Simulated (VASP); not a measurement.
# P in VASP: a series of runs

Aim: see how the results for P move with the level of theory and the settings. Levels: HSE06, PBE0, HF, r2SCAN. Tasks: single point, relaxation of cell and atoms.

All numbers are computed with VASP 6.6.1; they aren't measurements. Logs are shortened: lines on timing, memory, paths and dates and some standing lists are left out, and cuts for length are marked.

### Step 1. The cell of the first run

The cell holds a slab with vacuum, 2 atoms: a = 3.273 Å, b = 3.273 Å, c = 26.152 Å, α = 90.00°, β = 90.00°, γ = 120.00°.

### Step 2. Single point, HSE06

File POSCAR:

```
P
1.0
    3.2728107451      0.0000000000      0.0000000000
   -1.6364053726      2.8343372471      0.0000000000
    0.0000000000      0.0000000000     26.1518814016
P
2
Direct
    0.3333333333      0.6666666667      0.3241110472
    0.6666666667      0.3333333333      0.3709036029
```

File INCAR.step1:

```
PREC = Accurate
ENCUT = 520
EDIFF = 1E-5
ISMEAR = 0
SIGMA = 0.01
LREAL = F
LASPH = T
NELM = 60
ALGO = Normal
ISIF = 2
LWAVE = T
LCHARG = F
LDIPOL = T
IDIPOL = 3
DIPOL = 0.5 0.5 0.348
NBANDS = 12
GGA = PE
```

File INCAR.step2:

```
PREC = Accurate
ENCUT = 520
EDIFF = 1E-7
ISMEAR = 0
SIGMA = 0.01
LREAL = F
LASPH = T
NELM = 60
ALGO = Normal
ISIF = 2
LWAVE = F
LCHARG = F
LDIPOL = T
IDIPOL = 3
DIPOL = 0.5 0.5 0.348
GGA = PE
LHFCALC = T
HFSCREEN = 0.2079
PRECFOCK = Normal
NBANDS = 12
ISTART = 1
```

File KPOINTS:

```
Automatic mesh
0
Gamma
  6 6 1
```

Potentials or basis: VASP PAW PBE potentials, release 64 (P).

Command:

```sh
$ cat potpaw_PBE.64/P/POTCAR > POTCAR
$ cp INCAR.step1 INCAR
$ mpirun -np 1 vasp_std > vasp.out
$ cp INCAR.step2 INCAR
$ mpirun -np 1 vasp_std > vasp.out
```

OUTCAR:

```text
PREC = Accurate
   ENCUT = 520
   EDIFF = 1E-7
   ISMEAR = 0
   LREAL = F
   LASPH = T
   NELM = 60
   ISIF = 2
   GGA = PE
   LHFCALC = T
   HFSCREEN = 0.2079
   PRECFOCK = Normal
   ISTART = 1

 ion  position               nearest neighbor table
   1  0.333  0.667  0.324-   2 2.25   2 2.25   2 2.25
   2  0.667  0.333  0.371-   1 2.25   1 2.25   1 2.25

  LATTYP: Found a hexagonal cell.
 ALAT       =     3.2728107451
 C/A-ratio  =     7.9906488454

  Lattice vectors:

 A1 = (   3.2728107451,   0.0000000000,   0.0000000000)
 A2 = (  -1.6364053726,   2.8343372471,   0.0000000000)
 A3 = (   0.0000000000,   0.0000000000,  26.1518814016)

Analysis of symmetry for initial positions (statically):
=====================================================================
 Subroutine PRICEL returns:
 Original cell was already a primitive cell.

 Routine SETGRP: Setting up the symmetry group for a
 hexagonal supercell.

 Subroutine GETGRP returns: Found 12 space group operations
 (whereof  6 operations were pure point group operations)
 out of a pool of 24 trial point group operations.

The static configuration has the point symmetry C_3v.
 The point group associated with its full space group is D_3d.

Analysis of symmetry for dynamics (positions and initial velocities):
=====================================================================
 Subroutine PRICEL returns:
 Original cell was already a primitive cell.

 Routine SETGRP: Setting up the symmetry group for a
 hexagonal supercell.

 Subroutine GETGRP returns: Found 12 space group operations
 (whereof  6 operations were pure point group operations)
 out of a pool of 24 trial point group operations.

The dynamic configuration has the point symmetry C_3v.
 The point group associated with its full space group is D_3d.

 Subroutine INISYM returns: Found 12 space group operations
 (whereof  6 operations are pure point group operations),
 and found     1 'primitive' translations

----------------------------------------------------------------------------------------

                                     Primitive cell

  volume of cell :     242.5914

  direct lattice vectors                    reciprocal lattice vectors
     3.272810745  0.000000000  0.000000000     0.305547762  0.176408083  0.000000000
    -1.636405373  2.834337247  0.000000000     0.000000000  0.352816166  0.000000000
     0.000000000  0.000000000 26.151881402     0.000000000  0.000000000  0.038238167

  length of vectors
     3.272810745  3.272810745 26.151881402     0.352816166  0.352816166  0.038238167

  position of ions in fractional coordinates (direct lattice)
     0.333333333  0.666666667  0.324111047
     0.666666667  0.333333333  0.370903603

  ion indices of the primitive-cell ions
   primitive index   ion index
                 1           1
                 2           2

----------------------------------------------------------------------------------------

 KPOINTS: Automatic mesh

Automatic generation of k-mesh.
 Grid dimensions read from file:
 generate k-points for:    6    6    1

 Generating k-lattice:

  Cartesian coordinates                     Fractional coordinates (reciprocal lattice)
     0.050924627  0.029401347  0.000000000     0.166666667 -0.000000000  0.000000000
     0.000000000  0.058802694  0.000000000     0.000000000  0.166666667  0.000000000
     0.000000000  0.000000000  0.038238167     0.000000000  0.000000000  1.000000000

  Length of vectors
     0.058802694  0.058802694  0.038238167

  Shift w.r.t. Gamma in fractional coordinates (k-lattice)
     0.000000000  0.000000000  0.000000000

 Subroutine IBZKPT returns following result:
 ===========================================

 Found      7 irreducible k-points:

 Following reciprocal coordinates:
            Coordinates               Weight
  0.000000  0.000000  0.000000      1.000000
  0.166667 -0.000000  0.000000      6.000000
  0.333333 -0.000000  0.000000      6.000000
  0.500000 -0.000000  0.000000      3.000000
  0.166667  0.166667  0.000000      6.000000
[... 39 lines left out ...]

 number of electron       9.9999998 magnetization

 dipolmoment           0.000000      0.000000      0.000003 electrons x Angstroem

 Free energy of the ion-electron system (eV)
  ---------------------------------------------------
  ext. energy  EPLUGINS =         0.00000000
  ---------------------------------------------------
  free energy    TOTEN  =       -12.82855750 eV

  energy without entropy =      -12.82855750  energy(sigma->0) =      -12.82855750

 E-fermi :  -4.7975     XC(G=0):  -1.6791

 val. band max:       -4.9141199805   @ k =   0.1667   0.1667   0.0000
 cond. band min:      -2.1721977488   @ k =   0.3333  -0.0000   0.0000
 fundamental gap:      2.7419222317
 Fermi energy:        -4.7974813206

 k-point     1 :       0.0000    0.0000    0.0000
  band No.  band energies     occupation
      1     -20.5939      2.00000
      2     -12.0482      2.00000
      3      -5.3308      2.00000
      4      -5.0730      2.00000
      5      -5.0730      2.00000
      6      -0.0493      0.00000
      7      -0.0101      0.00000
      8      -0.0101      0.00000
      9       1.1435      0.00000
     10       1.6390      0.00000
     11       2.0286      0.00000
     12       2.2934      0.00000

 k-point     2 :       0.1667   -0.0000    0.0000
  band No.  band energies     occupation
      1     -20.1010      2.00000
      2     -11.7518      2.00000
      3      -7.7476      2.00000
      4      -5.9226      2.00000
      5      -5.0801      2.00000
      6      -1.0892      0.00000
      7       1.0745      0.00000
      8       1.6011      0.00000
      9       1.8494      0.00000
     10       2.2999      0.00000
     11       2.5794      0.00000
     12       2.8135      0.00000
[... 46 lines left out ...]
 k-point     6 :       0.3333    0.1667    0.0000
  band No.  band energies     occupation
      1     -17.3738      2.00000
      2     -14.0976      2.00000
      3      -9.4140      2.00000
      4      -8.2023      2.00000
      5      -5.8012      2.00000
      6      -0.9385      0.00000
      7       0.2392      0.00000
      8       1.2312      0.00000
      9       3.3465      0.00000
     10       4.7498      0.00000
     11       5.3189      0.00000
     12       5.6723      0.00000

 k-point     7 :       0.3333    0.3333    0.0000
  band No.  band energies     occupation
      1     -15.6077      2.00000
      2     -15.6077      2.00000
      3     -10.8058      2.00000
      4      -6.8283      2.00000
      5      -6.8283      2.00000
      6      -1.8991      0.00000
      7       1.7747      0.00000
      8       1.7747      0.00000
      9       4.4139      0.00000
     10       6.0668      0.00000
     11       6.0668      0.00000
     12       6.2289      0.00000

------------------------ aborting loop because EDIFF is reached ----------------------------------------

 vacuum level on the upper side and lower side of the slab       (xc-potential included)         0.000         0.000

  FORCE on cell =-STRESS in cart. coord.  units (eV):
  Direction    XX          YY          ZZ          XY          YZ          ZX
  --------------------------------------------------------------------------------------
  -------------------------------------------------------------------------------------
  Total       -0.3695574     -0.3695574     -0.3578184      0.0000000      0.0000000      0.0000000
  in kB       -2.4407150     -2.4407150     -2.3631857      0.0000000      0.0000000      0.0000000
  external PRESSURE =      -2.4148719 kB  Pullay stress =       0.0000000 kB

 VOLUME and BASIS-vectors are now :
 -----------------------------------------------------------------------------
  energy-cutoff  :      520.00
  volume of cell :      242.59
      direct lattice vectors                 reciprocal lattice vectors
     3.272810745  0.000000000  0.000000000     0.305547762  0.176408083  0.000000000
    -1.636405373  2.834337247  0.000000000     0.000000000  0.352816166  0.000000000
     0.000000000  0.000000000 26.151881402     0.000000000  0.000000000  0.038238167

 POSITION                                       TOTAL-FORCE (eV/Angst)
 -----------------------------------------------------------------------------------
     -0.00000      1.88956      8.47611         0.000000      0.000000      0.282530
      1.63641      0.94478      9.69983        -0.000000     -0.000000     -0.282530
 -----------------------------------------------------------------------------------
    total drift:                               -0.000000      0.000000      0.000005

  FREE ENERGIE OF THE ION-ELECTRON SYSTEM (eV)
  ---------------------------------------------------
  free  energy   TOTEN  =       -12.8285574951 eV

  energy  without entropy=      -12.8285574951  energy(sigma->0) =      -12.82855750

 vacuum level on the upper side and lower side of the slab         1.791         1.790
```

It took 22 min on 1 thread of Intel Xeon 8259CL, shared host; peak memory 0.42 GiB.

What came out:

| Quantity | Value |
| --- | --- |
| Free energy | -12.8286 eV |
| Largest force | 0.283 eV/Å |
| Band gap on the k mesh | 2.74 eV (least direct gap 3.02 eV) |

Forces in eV/Å, atoms in the order of the input:
```
P    0.000  0.000  0.283
P    0.000  0.000 -0.283
```

Levels at points of the mesh, in eV from the valence-band top:
| k point | band 1 | band 2 | band 3 | band 4 | band 5 | band 6 | band 7 | band 8 | band 9 | band 10 |
| --- | --- | --- | --- | --- | --- | --- | --- | --- | --- | --- |
| (0.00, 0.00, 0.00) | -15.68 | -7.13 | -0.42 | -0.16 | -0.16 | 4.86 | 4.90 | 4.90 | 6.06 | 6.55 |
| (0.50, 0.00, 0.00) | -12.21 | -9.95 | -3.46 | -2.53 | -1.44 | 2.80 | 4.45 | 6.55 | 7.41 | 10.58 |

Caveat: the PAW data sets were made with another functional, which shifts forces and pressure a little.

### Step 3. Single point, PBE0

POSCAR is that of step 2.

File INCAR.step1:

```
ALGO     = Normal         # electronic algorithm
DIPOL    = 0.5 0.5 0.348
EDIFF    = 1E-5           # SCF threshold, eV
ENCUT    = 520            # plane-wave cutoff, eV
GGA      = PE             # functional
IDIPOL   = 3            
ISIF     = 2              # what is computed and relaxed
ISMEAR   = 0              # smearing method
LASPH    = T              # aspherical terms in the spheres
LDIPOL   = T            
LREAL    = F              # projectors in reciprocal space
LWAVE    = T              # write WAVECAR
NBANDS   = 12             # bands
NELM     = 80             # most SCF steps
PREC     = Accurate       # precision mode
SIGMA    = 0.01           # smearing width, eV
```

File INCAR.step2:

```
AEXX     = 0.25           # exact-exchange fraction
ALGO     = Normal         # electronic algorithm
DIPOL    = 0.5 0.5 0.348
EDIFF    = 1E-6           # SCF threshold, eV
ENCUT    = 520            # plane-wave cutoff, eV
GGA      = PE             # functional
IDIPOL   = 3            
ISIF     = 2              # what is computed and relaxed
ISMEAR   = 0              # smearing method
ISTART   = 1            
LASPH    = T              # aspherical terms in the spheres
LCHARG   = T              # write CHGCAR
LDIPOL   = T            
LELF     = T              # ELF
LHFCALC  = T              # exact exchange
LREAL    = F              # projectors in reciprocal space
LVACPOTAV= T            
LVHAR    = T            
LWAVE    = F              # write WAVECAR
NBANDS   = 12             # bands
NELM     = 80             # most SCF steps
PREC     = Accurate       # precision mode
PRECFOCK = Normal       
SIGMA    = 0.01           # smearing width, eV
```

File KPOINTS:

```
k-points
0
Gamma
  6 6 1
```

Potentials or basis: VASP PAW PBE potentials, release 64 (P).

Command:

```sh
$ cat potpaw_PBE.64/P/POTCAR > POTCAR
$ cp INCAR.step1 INCAR
$ mpirun -np 1 vasp_std > vasp.out
$ cp INCAR.step2 INCAR
$ mpirun -np 1 vasp_std > vasp.out
```

Wall time 5.6 min (1 thread of Intel Xeon 8259CL, shared host); peak memory 0.33 GiB.

It converged, with:

```
Free energy                            : -14.0084 eV
Largest force                          : 0.309 eV/Å
Band gap on the k mesh                 : 3.47 eV (least direct gap 3.75 eV)
Ionisation potential of the upper face : 7.07 eV
```

Forces in eV/Å, atoms in the order of the input:
```
P    0.000  0.000  0.309
P    0.000  0.000 -0.309
```

Levels at points of the mesh, in eV from the valence-band top:
```tsv
k point	band 2	band 3	band 4	band 5	band 6	band 7	band 8	band 9
(0.00, 0.00, 0.00)	-7.19	-0.44	-0.14	-0.14	5.60	5.65	5.65	6.73
(0.50, 0.00, 0.00)	-10.00	-3.48	-2.54	-1.46	3.53	5.20	7.32	8.15
```

Caveat: the PAW data sets were made with another functional, which shifts forces and pressure a little.

### Step 4. Single point, HF

POSCAR is that of step 3.

File INCAR.step1:

```
ALGO     = Normal         # electronic algorithm
DIPOL    = 0.5 0.5 0.348
EDIFF    = 1E-5           # SCF threshold, eV
ENCUT    = 520            # plane-wave cutoff, eV
GGA      = PE             # functional
IDIPOL   = 3            
ISIF     = 2              # what is computed and relaxed
ISMEAR   = 0              # smearing method
LASPH    = True           # aspherical terms in the spheres
LDIPOL   = True         
LREAL    = False          # projectors in reciprocal space
LWAVE    = True           # write WAVECAR
NBANDS   = 12             # bands
NELM     = 100            # most SCF steps
PREC     = Accurate       # precision mode
SIGMA    = 0.01           # smearing width, eV
```

File INCAR.step2:

```
AEXX     = 1.0            # exact-exchange fraction
AGGAC    = 0.0          
ALDAC    = 0.0          
ALGO     = Normal         # electronic algorithm
DIPOL    = 0.5 0.5 0.348
EDIFF    = 1E-6           # SCF threshold, eV
ENCUT    = 520            # plane-wave cutoff, eV
GGA      = PE             # functional
IDIPOL   = 3            
ISIF     = 2              # what is computed and relaxed
ISMEAR   = 0              # smearing method
ISTART   = 1            
LASPH    = True           # aspherical terms in the spheres
LCHARG   = True           # write CHGCAR
LDIPOL   = True         
LELF     = True           # ELF
LHFCALC  = True           # exact exchange
LREAL    = False          # projectors in reciprocal space
LVACPOTAV= True         
LVHAR    = True         
LWAVE    = False          # write WAVECAR
NBANDS   = 12             # bands
NELM     = 100            # most SCF steps
PREC     = Accurate       # precision mode
PRECFOCK = Normal       
SIGMA    = 0.01           # smearing width, eV
```

KPOINTS is that of step 3.

Command:

```sh
$ cat potpaw_PBE.64/P/POTCAR > POTCAR
$ cp INCAR.step1 INCAR
$ mpirun -np 1 vasp_std > vasp.out
$ cp INCAR.step2 INCAR
$ mpirun -np 1 vasp_std > vasp.out
```

It took 48 min on 1 thread of Intel Xeon 8259CL, shared host; peak memory 0.33 GiB.

Results (log left out):

* Free energy: -21.6840 eV
* Largest force: 1.210 eV/Å
* Band gap on the k mesh: 8.75 eV (least direct gap 9.08 eV)
* Ionisation potential of the upper face: 9.14 eV

Forces on the atoms (eV/Å):
```
P    0.000  0.000  1.210
P    0.000  0.000 -1.210
```

Levels at points of the mesh, in eV from the valence-band top:
```
           k point  band 3  band 4  band 5  band 6  band 7  band 8
(0.00, 0.00, 0.00)   -0.62    0.00    0.00    9.21    9.40    9.83
(0.50, 0.00, 0.00)   -4.22   -2.90   -1.55    8.95   10.25   13.14
```

Caveat: the PAW data sets were made with another functional, which shifts forces and pressure a little.

### Step 5. Relaxation of cell and atoms, r2SCAN

This run uses another cell than the first one.

File POSCAR:

```
P
1.0
    3.2789996868      0.0000000000      0.0000000000
   -1.6394998434      2.8396970278      0.0000000000
    0.0000000000      0.0000000000     26.1518814016
P
2
Direct
    0.3333333333      0.6666666667      0.3237635899
    0.6666666667      0.3333333333      0.3712510602
```

File INCAR.step1:

```
SYSTEM = P
PREC = Accurate ; ENCUT = 600
ISMEAR = -1 ; SIGMA = 0.02
LREAL = .FALSE. ; LASPH = .TRUE.
NELM = 100 ; LDIPOL = .TRUE.
IDIPOL = 3 ; DIPOL = 0.5 0.5 0.348
GGA = PE ; ALGO = Normal
EDIFF = 1E-4 ; LWAVE = .TRUE.
LCHARG = .FALSE.
```

File INCAR.step2:

```
SYSTEM = P
PREC = Accurate ; ENCUT = 600
EDIFF = 1E-7 ; ISMEAR = -1
SIGMA = 0.02 ; LREAL = .FALSE.
LASPH = .TRUE. ; NELM = 100
ALGO = Normal ; ISIF = 3
LWAVE = .FALSE. ; LCHARG = .FALSE.
LDIPOL = .TRUE. ; IDIPOL = 3
DIPOL = 0.5 0.5 0.348 ; METAGGA = R2SCAN
LMIXTAU = .TRUE. ; IBRION = 2
NSW = 80 ; EDIFFG = -0.005
ISTART = 1
```

File KPOINTS:

```
regular mesh
0
G
  12 12 1
  0 0 0
```

Command:

```sh
$ cat potpaw_PBE.64/P/POTCAR > POTCAR
$ cp INCAR.step1 INCAR
$ mpirun -np 1 vasp_std > vasp.out
$ cp INCAR.step2 INCAR
$ mpirun -np 1 vasp_std > vasp.out
```

Wall time 30 min (1 thread of Intel Xeon 8259CL, shared host); peak memory 0.5 GiB.

The run converged. Its results:

```
Free energy                           : -17.8575 eV
Relaxed cell                          : a = 3.267 Å, b = 3.267 Å, c = 25.996 Å, α = 90.00°, β = 90.00°, γ = 120.00°
Space group after relaxing (to 0.1 Å) : P-3m1 (No. 164)
Energy gained by relaxing             : 3.7 meV/atom
Ionic steps                           : 6
Band gap on the k mesh                : 2.18 eV (least direct gap 2.45 eV)
```

Step by step:
| step | energy change (eV) | largest force (eV/Å) | pressure (GPa) | volume (Å³) |
| --- | --- | --- | --- | --- |
| 1 | 0.0000 | 0.4679 | -0.28 | 243.51 |
| 2 | 0.0073 | 0.6911 | 0.42 | 236.03 |
| 3 | -0.0074 | 0.0004 | -0.01 | 240.36 |
| 4 | -0.0074 | 0.0101 | 0.00 | 240.29 |
| 5 | -0.0074 | 0.0065 | 0.00 | 240.26 |
| 6 | -0.0074 | 0.0018 | 0.00 | 240.28 |

Final structure:
```xyz
2
Lattice="3.2669 0.0000 0.0000 -1.6335 2.8292 0.0000 0.0000 0.0000 25.9964" Properties=species:S:1:pos:R:3 pbc="T T T"
P     0.0000    1.8861    8.4259
P     1.6335    0.9431    9.6420
```

Levels at points of the mesh, in eV from the valence-band top:
```tsv
k point	band 1	band 2	band 3	band 4	band 5	band 6	band 7	band 8	band 9
(0.00, 0.00, 0.00)	-15.02	-6.65	-0.40	-0.31	-0.31	4.13	4.13	4.28	5.99
(0.50, 0.00, 0.00)	-11.71	-9.53	-3.26	-2.59	-1.40	2.22	3.89	5.76	6.95
```

Caveat: the relaxation moved the vacuum too, so the length across it says nothing of the material; the PAW data sets were made with another functional, which shifts forces and pressure a little.

### Step 6. Summary

| task | level | cell | k mesh | cutoff (eV) | smearing | grid for exact exchange (PRECFOCK) | share of exact exchange | screening parameter | gap on the mesh (eV) | largest force (eV/Å) |
| --- | --- | --- | --- | --- | --- | --- | --- | --- | --- | --- |
| single point | HSE06 | a = 3.273, b = 3.273, c = 26.152 Å, angles 90.0, 90.0, 120.0°, 2 atoms, atomic positions A | 6 × 6 × 1 | 520 | gaussian 0.01 eV | Normal | 0.25 | 0.2079 1/Å | 2.74 | 0.28 |
| single point | PBE0 | a = 3.273, b = 3.273, c = 26.152 Å, angles 90.0, 90.0, 120.0°, 2 atoms, atomic positions A | 6 × 6 × 1 | 520 | gaussian 0.01 eV | Normal | 0.25 | - | 3.47 | 0.31 |
| single point | HF | a = 3.273, b = 3.273, c = 26.152 Å, angles 90.0, 90.0, 120.0°, 2 atoms, atomic positions A | 6 × 6 × 1 | 520 | gaussian 0.01 eV | Normal | 1 | - | 8.75 | 1.21 |
| relaxation of cell and atoms | r2SCAN | relaxed from a = 3.279, b = 3.279, c = 26.152 Å, angles 90.0, 90.0, 120.0°, 2 atoms, atomic positions B | 12 × 12 × 1 | 600 | fermi-dirac 0.02 eV | - | - | - | 2.18 | - |

Alike in all rows: potentials or basis VASP PAW PBE potentials, release 64 (P); no spin polarisation.

Without relaxation the gap runs from 2.74 eV (HSE06) to 8.75 eV (HF).

Caveats: the PAW data sets were made with another functional, which shifts forces and pressure a little; the relaxation moved the vacuum too, so the length across it says nothing of the material (at least some runs).

Total energies depend on the potentials used, so only differences within one code and one set of settings carry meaning.

Checking the settings:

A setting needs another look in one of the VASP runs behind these results (P, r2SCAN, 12×12×1 mesh). ISIF = 3 relaxes the whole cell, including the vector across the vacuum. That length has no physical value to relax to, so the relaxed volume means nothing, and if the vacuum shrinks the periodic images begin to interact. Only the in-plane vectors should relax.

The run was repeated with this line in the INCAR, and nothing else changed:

```
LATTICE_CONSTRAINTS = .TRUE. .TRUE. .FALSE.
```

|  | first run | second run |
| --- | --- | --- |
| length of the vector across the vacuum (Å) | 25.996 | 26.152 |
| relaxed length of the first cell vector (Å) | 3.267 | 3.267 |
| relaxed length of the second cell vector (Å) | 3.267 | 3.267 |
| gap on the k mesh (eV) | 2.18 | 2.18 |

The first run's third vector and volume are artefacts of the relaxation. The in-plane vectors agree to 0.002 Å, so those stand.

Both runs used VASP 6.6.1, the later one in a build with local bug fixes that don't change this comparison. The second took 28 min on one core of an Intel Xeon 6975P-C, on a shared host.
